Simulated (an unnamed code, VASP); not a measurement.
# Al35Ga12N48 (V_Al hop (3.1 A)) in two plane-wave programs, part 2 of 2

Aim: how closely do two programs agree when they are given the same cell, functional and k mesh? The cell is taken from a series of runs on this material, whose earlier steps may have relaxed, scaled, displaced or heated it; both programs get it as it stands.

VASP 6.6.1 and the unnamed code.

So far. Step 2 (VASP: single point, HSE06): The run ends at a pressure of 4.03 GPa, with forces up to 0.18 eV/Å.

### Step 3. The unnamed code: single point, HSE06

Level of this step: the unnamed code beside VASP: Kohn-Sham DFT, plane waves, HSE06 (unnamed code).

The unnamed code runs on its default PAW (the set named soft_2) files.

The same cell, functional and mesh now go to the unnamed code.

input.yaml

```yaml
crystal:
  lattice:
    - [10.08692303, 0.0, 0.00025291]
    - [0.0, 9.39015873, 0.0]
    - [-0.00644803, 0.0, 10.83602103]
  atoms:
    - { symbol: Al, position: [0.24952051, 0.16662092, 0.08312327] }
    - { symbol: Al, position: [-0.00013412, 0.16724117, 0.41789475] }
    - { symbol: Al, position: [-0.00045234, 9.401e-05, 0.16543012] }
    - { symbol: Ga, position: [0.24927384, 3.914e-05, 0.33406597] }
    - { symbol: "N", position: [0.0554396, 8.176e-05, 0.33241117] }
    - { symbol: "N", position: [0.0609402, 0.16662338, 0.08305397] }
    - { symbol: "N", position: [0.3137351, 0.16652242, 0.41983601] }
    - { symbol: "N", position: [0.31093304, 7.029e-05, 0.16348167] }
    - { symbol: Al, position: [0.25019465, 0.16642842, 0.58394244] }
    - { symbol: Al, position: [-0.00209902, 0.16769779, 0.91584418] }
    - { symbol: Al, position: [-0.00292251, 0.00010845, 0.66377899] }
    - { symbol: Ga, position: [0.24913775, 5.652e-05, 0.83195954] }
    - { symbol: "N", position: [0.05486384, 9.999e-05, 0.83214012] }
    - { symbol: "N", position: [0.06331084, 0.16541036, 0.58206594] }
    - { symbol: "N", position: [0.31319026, 0.16550135, 0.92058735] }
    - { symbol: "N", position: [0.31297462, 5.927e-05, 0.66307669] }
    - { symbol: Al, position: [0.25007277, 0.50005479, 0.08331342] }
    - { symbol: Al, position: [-0.00140345, 0.5000831, 0.41958293] }
    - { symbol: Al, position: [-0.00169917, 0.33349697, 0.16701966] }
    - { symbol: Ga, position: [0.24953238, 0.33321503, 0.33254919] }
    - { symbol: "N", position: [0.05747181, 0.33141562, 0.33259453] }
    - { symbol: "N", position: [0.06121499, 0.50008815, 0.08468304] }
    - { symbol: "N", position: [0.31190823, 0.50007309, 0.41505205] }
    - { symbol: "N", position: [0.31214051, 0.33284089, 0.16171675] }
    - { symbol: Al, position: [0.26078677, 0.5000532, 0.58364638] }
    - { symbol: Al, position: [-0.00031336, 0.5001181, 0.91733915] }
    - { symbol: Al, position: [-0.0018199, 0.33543254, 0.66486632] }
    - { symbol: Ga, position: [0.2499335, 0.33304888, 0.8331677] }
    - { symbol: "N", position: [0.05776743, 0.33409867, 0.83500012] }
    - { symbol: "N", position: [0.06880603, 0.50008219, 0.58346824] }
    - { symbol: "N", position: [0.31401863, 0.50010922, 0.92065163] }
    - { symbol: "N", position: [0.31101905, 0.32898195, 0.66555335] }
    - { symbol: Al, position: [0.24951817, 0.83350276, 0.08312942] }
    - { symbol: Al, position: [-0.00014282, 0.83293532, 0.41791743] }
    - { symbol: Al, position: [-0.00170273, 0.66667089, 0.16702681] }
    - { symbol: Ga, position: [0.24950547, 0.66680873, 0.33255029] }
    - { symbol: "N", position: [0.05744816, 0.66875835, 0.33261108] }
    - { symbol: "N", position: [0.06093819, 0.83355385, 0.08307781] }
    - { symbol: "N", position: [0.31369805, 0.83366403, 0.41982239] }
    - { symbol: "N", position: [0.3121187, 0.66729134, 0.16172634] }
    - { symbol: Al, position: [0.25017173, 0.83367, 0.58393648] }
    - { symbol: Al, position: [-0.00209584, 0.83252839, 0.91587913] }
    - { symbol: Al, position: [-0.00184307, 0.66474044, 0.66489108] }
    - { symbol: Ga, position: [0.24992861, 0.66705394, 0.83318668] }
    - { symbol: "N", position: [0.05776352, 0.6661271, 0.83502533] }
    - { symbol: "N", position: [0.06328561, 0.83477696, 0.58209567] }
    - { symbol: "N", position: [0.31318414, 0.83471688, 0.92059587] }
    - { symbol: "N", position: [0.31098983, 0.6711387, 0.6655665] }
    - { symbol: Al, position: [0.74972091, 0.16581954, 0.08325243] }
    - { symbol: Al, position: [0.50180537, 0.16786178, 0.41794412] }
    - { symbol: Al, position: [0.50006742, 0.00010542, 0.16632395] }
    - { symbol: Ga, position: [0.74983764, 3.008e-05, 0.33461536] }
    - { symbol: "N", position: [0.55511817, 9.192e-05, 0.33302493] }
    - { symbol: "N", position: [0.56027585, 0.16583206, 0.08355177] }
    - { symbol: "N", position: [0.81248484, 0.1663805, 0.41914842] }
    - { symbol: "N", position: [0.81087817, 7.711e-05, 0.16432334] }
    - { symbol: Al, position: [0.75165983, 0.17153456, 0.58482409] }
    - { symbol: Al, position: [0.50158262, 0.16687406, 0.91644294] }
    - { symbol: Al, position: [0.50245862, 0.00011531, 0.6646532] }
    - { symbol: Ga, position: [0.75178626, 8.355e-05, 0.82984855] }
    - { symbol: "N", position: [0.55593673, 0.00012054, 0.83262319] }
    - { symbol: "N", position: [0.56111388, 0.16637996, 0.58300942] }
    - { symbol: "N", position: [0.81128192, 0.16467075, 0.92195255] }
    - { symbol: "N", position: [0.80924793, 8.982e-05, 0.6596371] }
    - { symbol: Al, position: [0.75115055, 0.50005712, 0.08398141] }
    - { symbol: Al, position: [0.50286623, 0.50012037, 0.41973443] }
    - { symbol: Al, position: [0.50143371, 0.33339268, 0.16596268] }
    - { symbol: Ga, position: [0.75102621, 0.33713005, 0.33594943] }
    - { symbol: "N", position: [0.55535451, 0.33273171, 0.33191062] }
    - { symbol: "N", position: [0.56138914, 0.50010221, 0.08365272] }
    - { symbol: "N", position: [0.82050535, 0.50009016, 0.40322346] }
    - { symbol: "N", position: [0.81052525, 0.3309549, 0.16049422] }
    - { symbol: Al, position: [0.50321417, 0.66411549, 0.66454281] }
    - { symbol: Al, position: [0.50225209, 0.50013138, 0.91634677] }
    - { symbol: Al, position: [0.50324025, 0.33612643, 0.664539] }
    - { symbol: Ga, position: [0.75209689, 0.33470071, 0.82817151] }
    - { symbol: "N", position: [0.55585758, 0.33296399, 0.83414601] }
    - { symbol: "N", position: [0.53364522, 0.5001367, 0.58328586] }
    - { symbol: "N", position: [0.812578, 0.50014284, 0.92136088] }
    - { symbol: "N", position: [0.82004211, 0.31662247, 0.67167038] }
    - { symbol: Al, position: [0.74970474, 0.83431825, 0.08327262] }
    - { symbol: Al, position: [0.50178731, 0.83233954, 0.41795481] }
    - { symbol: Al, position: [0.50140998, 0.66681404, 0.16595907] }
    - { symbol: Ga, position: [0.7510405, 0.66293787, 0.33592168] }
    - { symbol: "N", position: [0.55534927, 0.66748336, 0.33189632] }
    - { symbol: "N", position: [0.56026399, 0.83437775, 0.08355712] }
    - { symbol: "N", position: [0.81247551, 0.83377826, 0.41920229] }
    - { symbol: "N", position: [0.8105154, 0.66918575, 0.16049887] }
    - { symbol: Al, position: [0.75165425, 0.82854129, 0.58483058] }
    - { symbol: Al, position: [0.50157626, 0.83339387, 0.91645783] }
    - { symbol: Ga, position: [0.75207647, 0.66547329, 0.82823253] }
    - { symbol: "N", position: [0.55582703, 0.66729924, 0.83415371] }
    - { symbol: "N", position: [0.56111506, 0.8338217, 0.58303086] }
    - { symbol: "N", position: [0.81129343, 0.83562382, 0.92200155] }
    - { symbol: "N", position: [0.8199845, 0.68343642, 0.67170246] }
total_charge: -3
basis:
  ecutwfc: 420
  xc_grid: 2
hamiltonian:
  xc: hse06
kpoints:
  mp_grid: { grid: [1, 1, 1], shift: [0.25, 0.25, 0.25] }
scf:
  occupations: { method: fixed }
  max_iter: 100
output:
  forces: true
  eigenvalues: true
checkpoint:
  write: "../qm3.end.hse06.run"
  compress: false
  write_wavefunctions: false
  write_every: 100000
```

Started as:

```console
$ dft run input.yaml --threads 32 --pin off --max-ram 84787MiB --backend cuda --events-out ev --progress --plain --runs-dir out --max-vram 78GiB
```

Numbers of over 12 decimals in the logs are rounded to 6 here.

The program printed:

```text
Warning: kpoints.mp_grid.shift: disabling space-group detection — at a shift other than 0 and half a step a hybrid functional's run that is held to the crystal's symmetry can end above its lowest state, and by default nothing tells of it, so the full k-mesh is solved, and no spatial operation symmetrises the density, except that the density of a phonon batch's undisplaced supercell is averaged over the supercell's ow [...]
exact exchange: scf.exx.singularity resolves to wigner_seitz, which cuts the screened interaction at the faces of the exchange supercell's Wigner-Seitz cell, so that each pair interacts once, at the shortest of its separations (the periodic images that this leaves out come, for a point-like exchange hole, to about 0.008 eV on a filled level). The cut falls within the interaction's reach, and what an exchange supercel [...]
Engine: dft, aarch64-unknown-linux-gnu
Pseudopotentials: kind: paw
Pseudopotential: Al, paw, valence charge 3, recommended cutoff 420 eV (normal), Al.paw
Pseudopotential: Ga, paw, valence charge 13, recommended cutoff 420 eV (normal), Ga.paw
Pseudopotential: N, paw, valence charge 5, recommended cutoff 420 eV (normal), N.paw
Functional definition: HSE06
  parameter a = 0.25
  parameter omega = 0.11/bohr
  exchange = pbe_x - a*pbe_x_sr(omega) + a*exact_x_sr(omega)
  correlation = pbe_c
davidson cushion auto → on  (no smearing: the cushion is to keep the highest requested band from converging to the state above it; pin scf.eigensolver.cushion to override)
[...]
Crystal: 95 atoms, lattice volume = 1026.364 Å³
Basis set: ecut = 420 eV, 20007 PW (Γ), exchange–correlation on 144×128×150 points (8 copies of the dense FFT grid, shifted against one another)
Bands: 347, of which v1, the nominal top of the filled ones, is band 252 counted from 1 (251 counted from 0)
Symmetry: 1 space group operations
k-points: 1
Non-local potential: Al, projectors of the file, l = 0: 2, l = 1: 2, l = 2: 1
Non-local potential: Ga, projectors of the file, l = 0: 2, l = 1: 2, l = 2: 3, l = 3: 1
Non-local potential: N, projectors of the file, l = 0: 2, l = 1: 2, l = 2: 1
PAW form: soft (Blöchl's): semilocal exchange-correlation on the pseudo side does not see the compensation charge
PAW frozen core: Al, regenerated for the run's functional, and the local potential with it (the file was generated under x = pbe(κ = 0.804, μ = 0.219515), c = pbe(β = 0.066725))
PAW frozen core: Ga, regenerated for the run's functional, and the local potential with it (the file was generated under x = pbe(κ = 0.804, μ = 0.219515), c = pbe(β = 0.066725))
PAW frozen core: N, regenerated for the run's functional, and the local potential with it (the file was generated under x = pbe(κ = 0.804, μ = 0.219515), c = pbe(β = 0.066725))
PAW one-centre angular grid: Al, 110 points (default); XC on 64 Gauss nodes
PAW one-centre angular grid: Ga, 590 points (default); XC on 64 Gauss nodes
PAW one-centre angular grid: N, 110 points (default); XC on 64 Gauss nodes
[...]
hybrid outer 1: dexx = +2.083e-1 eV, tail = 2.97e-4 eV
[...]
SCF 3 converged in 5 iterations: F = -82737.150246 eV  dr2 = 1.87e-8
[...]
hybrid outer 2: dexx = +4.923e-6 eV, tail = 1.12e-7 eV, Δε = 2.06e-3 eV (about 5.07e-5 eV left of the loop's levels), ΔF = 4.72e-3 eV/Å (tail 4.52e-4)
[...]
atom  69  N     -0.04668751    -0.02089890    -0.02341403
  atom  70  N     -0.00231569    -0.00008529     0.00132447
  atom  71  N      0.11994838    -0.00377375    -0.11799322
  atom  72  N      0.01690831    -0.00554681    -0.03637125
  atom  73  Al    -0.02303717    -0.09100369    -0.05391791
  atom  74  Al    -0.03579441    -0.00078863    -0.00849059
  atom  75  Al    -0.02252316     0.08964360    -0.05659263
  atom  76  Ga     0.05553597    -0.00571892    -0.02981273
  atom  77  N     -0.05203438    -0.00442048     0.02429112
  atom  78  N     -0.13474289    -0.00085940     0.00860036
  atom  79  N      0.03259517    -0.00384137     0.06276084
  atom  80  N      0.08078995    -0.16328890    -0.00919196
  atom  81  Al     0.05052596    -0.01901190    -0.04515318
  atom  82  Al    -0.04260407    -0.01387367     0.01422085
  atom  83  Al    -0.01073269    -0.00327806     0.01291565
  atom  84  Ga     0.06950533    -0.04645902     0.05490898
  atom  85  N     -0.04614482     0.01972749    -0.02107732
  atom  86  N      0.00387126     0.00224295     0.00314533
  atom  87  N      0.02660177     0.01660096     0.02229352
  atom  88  N      0.01729825     0.00582320    -0.03686369
  atom  89  Al     0.09358877    -0.05379471     0.03135096
  atom  90  Al    -0.03800948    -0.00881332    -0.00620755
  atom  91  Ga     0.05486039     0.00900737    -0.03287476
  atom  92  N     -0.05117770     0.00302949     0.02456103
  atom  93  N     -0.00749709     0.01583467    -0.00999632
  atom  94  N      0.03322752    -0.00076905     0.06851291
  atom  95  N      0.08462285     0.16541997    -0.01289085
  max |Σ_I F_I| component: 1.20e-3 eV/Å
--- Band table (eV) ---
  k-point 0: bands = ["-10.1164", "-9.8248", "-9.7474", "-9.7289", "-9.6453", "-9.5734", "-9.5527", "-9.5313", "-9.4531", "-9.4190", "-9.3747", "-9.3637", "-9.3102", "-9.2846", "-9.2601", "-9.2245", "-9.1982", "-9.1687", "-9.1485", "-9.1303", "-9.1005", "-9.0789", "-9.0579", "-9.0428", "-9.0017", "-8.9850", "-8.9221", "-8.8928", "-8.8216", "-8.7895", "-8.7276", "-8.7008", "-8.6503", "-8.6246", "-8.6172", "-8.6108", " [...]
```

Wall time 10 s (1 × NVIDIA GB200 (shared by up to 2 runs) with 32 threads of Arm Neoverse V2, shared host); peak memory 2.6 GiB.

### Step 4. Comparison

Known differences besides the potentials themselves: exact exchange at q = 0 is treated differently, which shows on coarse meshes; VASP keeps PBE cores, the unnamed code makes them for the functional; fixed occupations in the unnamed code, narrow Gaussian smearing in VASP; the cutoff is 420 eV in the unnamed code and 520 eV in VASP (PREC = Accurate, projectors in real space); VASP takes a coarser grid for exact exchange (PRECFOCK = Fast); VASP's log warns that its k mesh lacks the lattice's symmetry, so the two programs may sample other points. Total energies have different zeros and are not compared.

Compared:

```
              quantity  unnamed  VASP  difference
gap on the k mesh (eV)   4.295  4.266      +0.029
```

Forces on 8 of the 95 atoms, those with the largest forces and the largest differences (eV/Å; atoms numbered as in POSCAR):

```
atom        unnamed x, y, z            VASP x, y, z
 Al8  -0.164, 0.000, -0.007  -0.172, -0.001, -0.006
Ga44    0.072, 0.054, 0.054     0.093, 0.093, 0.086
Ga46   0.070, -0.046, 0.055    0.088, -0.073, 0.088
Ga47   0.055, 0.009, -0.033    0.072, 0.010, -0.075
 N82  0.120, -0.004, -0.118   0.096, -0.012, -0.154
 N85  -0.135, -0.001, 0.009   -0.133, -0.005, 0.011
 N87  0.081, -0.163, -0.009    0.072, -0.161, 0.017
 N95   0.085, 0.165, -0.013     0.077, 0.167, 0.015
```

The forces differ by 7.6 meV/Å r.m.s., which is 18.3 % of the r.m.s. force of 0.042 eV/Å (both taken over all components). A gap on the mesh is an upper bound, since the band edges may lie between its points. VASP's last cycles still show a density residual of 2e-02, so its state may not be settled. The cell carries a charge of -3 e against a uniform background, so its pressure also hangs on how the neutralising background is counted, and in a defect's cell a gap may be the spacing between its levels.

### Step 5. Outcome

```json
{
 "r.m.s. force difference (single point, HSE06)": "7.6 meV/Å"
}
```

What this shows: The r.m.s. force difference is 7.6 meV/Å (single point, HSE06), within the 12 meV/Å picked in this series as the mark of a large difference. How closely two codes agree says nothing of how well the functional describes the real material.

### Rerun: the electronic cycle stopped too early and VASP summed other k points than those typed

The main run discussed here is from an earlier part, so its input isn't shown above.

The electronic cycle of VASP's single point of Al35Ga12N48 at HSE06 ended like this:

```text
DAV:  11    -0.771235375889E+03    0.51471E-05   -0.56772E-06  1328   0.917E-03    0.382E-01
DAV:  12    -0.771235374776E+03    0.11128E-05   -0.32404E-06  1136   0.767E-03    0.220E-01
DAV:  13    -0.771235374871E+03   -0.95128E-07   -0.19465E-06   864   0.563E-03
```

It met EDIFF = 1e-06 eV while the density's residual, rms(c) in the last column, was still 0.022. EDIFF only tests the change in energy from one step to the next, and that can pause while the density is still moving.

The log of the same run has this warning:

```text
 -----------------------------------------------------------------------------
|                                                                             |
|           W    W    AA    RRRRR   N    N  II  N    N   GGGG   !!!           |
|           W    W   A  A   R    R  NN   N  II  NN   N  G    G  !!!           |
|           W    W  A    A  R    R  N N  N  II  N N  N  G       !!!           |
|           W WW W  AAAAAA  RRRRR   N  N N  II  N  N N  G  GGG   !            |
|           WW  WW  A    A  R   R   N   NN  II  N   NN  G    G                |
|           W    W  A    A  R    R  N    N  II  N    N   GGGG   !!!           |
|                                                                             |
|     Your generating k-point grid is not commensurate with the symmetry      |
|     of the lattice. This can cause slow convergence with respect to         |
|     k-points for HF-type calculations.                                      |
|     Suggested SOLUTIONS:                                                    |
|      ) If not already the case, use automatic k-point generation,           |
|      ) and/or shift your grid to Gamma (G) (e.g. required for               |
|        hexagonal, fcc, and fcc-orthorhombic lattices).                      |
|      ) and/or set KBLOWUP = .FALSE.                                         |
|                                                                             |
 -----------------------------------------------------------------------------
```

KPOINTS asks for a 1×1×1 mesh shifted by a quarter step, which is 1 point. The lattice's rotations don't map that mesh onto itself, and even with ISYM = 0 VASP adds its images, so it ran on 2 points. The two programs therefore didn't have the same mesh.

The rerun has a tighter EDIFF and sets ISYM = -1, which keeps the points as typed. It starts from fresh semilocal orbitals, as the first run did. Changes to INCAR:

```diff
-EDIFF = 1E-06
+EDIFF = 1E-09
-NELM = 100
+NELM = 300
-ISYM = 0
+ISYM = -1
```

VASP rounds the bands to 320 for these ranks. The runs side by side:

| run | EDIFF (eV) | last rms(c) | k points | gap (eV) | pressure (GPa) | largest force (eV/Å) |
| --- | --- | --- | --- | --- | --- | --- |
| first run | 1e-06 | 2.2e-02 | 2 | 4.266 | 4.03 | 0.184 |
| test | 1e-08 | 4.2e-05 | 1 | 4.296 | 3.91 | 0.180 |
| rerun | 1e-09 | 3.2e-06 | 1 | 4.296 | 3.91 | 0.180 |

The last step of the series changes these results by at most 0.001 eV, 0.01 GPa and 0.001 eV/Å, which is about how well the rerun is converged in these settings. The warning on the mesh is gone from the rerun's log. The first run was on 1 × NVIDIA H100 80GB HBM3 (shared with other runs) with 1 MPI rank × 3 threads of AMD EPYC 7R13 (Zen 3), shared host. The new runs used another build of VASP 6.6.1, on 32 MPI ranks of AMD EPYC (Zen 3) in a virtual machine, shared host.

The gap goes from 4.266 to 4.296 eV (+0.7 %) and the pressure goes from 4.03 to 3.91 GPa. Single force components change by up to 0.009 eV/Å. The rerun's values are the ones to compare with the unnamed code's, although the first run had more k points.

Beside the unnamed code, whose run is unchanged (differences are the unnamed code less VASP):

| quantity | unnamed code | VASP, first | VASP, rerun | difference, first | difference, rerun |
| --- | --- | --- | --- | --- | --- |
| gap (eV) | 4.295 | 4.266 | 4.296 | +0.029 | 0.000 |

The rerun lies closer to the unnamed code, so VASP's set-up was at least part of the first difference there. The r.m.s. difference from the unnamed code's forces goes from 7.6 to 7.3 meV/Å.

[Lines on the potential files, build, host, timing and source positions are cut from VASP's logs without a mark.]

[Logs are printed without paths, hosts, clocks, repeated set-up lines and the standing remarks that a program may print on its own settings, such as how far it seeks lower states.]

[Hosts, paths, dates, database ids (printed as entryN), source tags and the programs' standing remarks are cut or masked in the printed files.]

[VASP runs that did not converge can be left out without a line of their own.]
